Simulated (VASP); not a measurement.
Here is a VASP 6.6.1 calculation.

POSCAR

```
GaAs
1.0
    0.0000000000      2.8270000000      2.8270000000
    2.8270000000      0.0000000000      2.8270000000
    2.8270000000      2.8270000000      0.0000000000
Ga As
1 1
Direct
    0.0000000000      0.0000000000      0.0000000000
    0.2500000000      0.2500000000      0.2500000000
```

File INCAR.step1:

```
PREC = Accurate
ENCUT = 500
EDIFF = 1E-8
ISMEAR = 0
SIGMA = 0.01
LREAL = False
LASPH = True
NELM = 100
ALGO = Normal
LWAVE = True
LCHARG = False
GGA = PE
```

The input INCAR.step2:

```
PREC = Accurate
ENCUT = 500
EDIFF = 1E-8
ISMEAR = 0
SIGMA = 0.01
LREAL = False
LASPH = True
NELM = 1
ALGO = Exact
LWAVE = True
LCHARG = False
GGA = PE
NBANDS = 227
LOPTICS = True
ISTART = 1
```

Contents of INCAR.step3:

```
PREC = Accurate
ENCUT = 500
EDIFF = 1E-8
ISMEAR = 0
SIGMA = 0.01
LREAL = False
LASPH = True
ALGO = EVGW0
LWAVE = False
LCHARG = False
GGA = PE
NELMGW = 1
NBANDS = 227
ENCUTGW = 113.3
NOMEGA = 48
PRECFOCK = Fast
ISTART = 1
NBANDSGW = 17
```

File KPOINTS:

```
regular mesh
0
Gamma
  2 2 2
```

Potentials or basis: VASP PAW PBE potentials, release 64 (Ga_d_GW, As_GW).

Launch:

```bash
$ cat potpaw_PBE.64/Ga_d_GW/POTCAR potpaw_PBE.64/As_GW/POTCAR > POTCAR
$ cp INCAR.step1 INCAR
$ mpirun -np 1 vasp_std > vasp.out
$ cp INCAR.step2 INCAR
$ mpirun -np 1 vasp_std > vasp.out
$ cp INCAR.step3 INCAR
$ mpirun -np 1 vasp_std > vasp.out
```

(1) Estimate the quasiparticle gap.

(2) Predict the least direct quasiparticle gap.

(3) What does it give for the band gap on the k mesh, mean-field level?

Answers

(1) 1.43 eV.

(2) 1.43 eV.

(3) 0.44 eV, direct.

Caveat: the k points lie up to 0.96 Å⁻¹ apart; screening cutoff and mesh are small and nothing is extrapolated, so the quasiparticle values aren't converged.

The VASP run behind this (2 atoms in its input) took 72 s on one MPI rank of Intel Xeon 8259CL. The host was shared, so the time is rough.

A closer look at the VASP input:

There is a warning in the output of the VASP run above:

```
Automatic setting of frequency mesh for GW failed. Frequency mesh
properly not suitable for determining QP energies. Consider
increasing number of kpoints.
```

The frequency grid, with NOMEGA = 48 and OMEGAMAX left to VASP, is too coarse for a Kohn–Sham gap of 0.44 eV. The warning speaks of k-points, but it appears when OMEGAMAX/NOMEGA is more than about half the Kohn–Sham gap, and a denser frequency grid ends it on the same k mesh.

So the calculation was run again with these lines in the INCAR, and nothing else changed:

```
NOMEGA = 160
OMEGAMAX = 30
```

The warning no longer appears. A third run, with NOMEGA = 256, tests whether that is enough.

|  | first run | second run | third run |
| --- | --- | --- | --- |
| quasiparticle gap (eV) | 1.43 | 1.41 | 1.48 |
| least direct quasiparticle gap (eV) | 1.43 | 1.41 | 1.52 |

The gap is not yet settled: the two finer grids differ by 0.07 eV. VASP's default broadening (CSHIFT) shrinks with the grid's spacing, so finer grids also sharpen the poles, and the three values, 1.41 to 1.48 eV, show the uncertainty from this source. The k mesh, the bands and the response cutoff are unchanged, so this says nothing about their convergence.

All runs used VASP 6.6.1, the later ones in a build with local bug fixes that don't change this comparison. The second took 30 s on one core of an Intel Xeon 6975P-C, on a shared host.
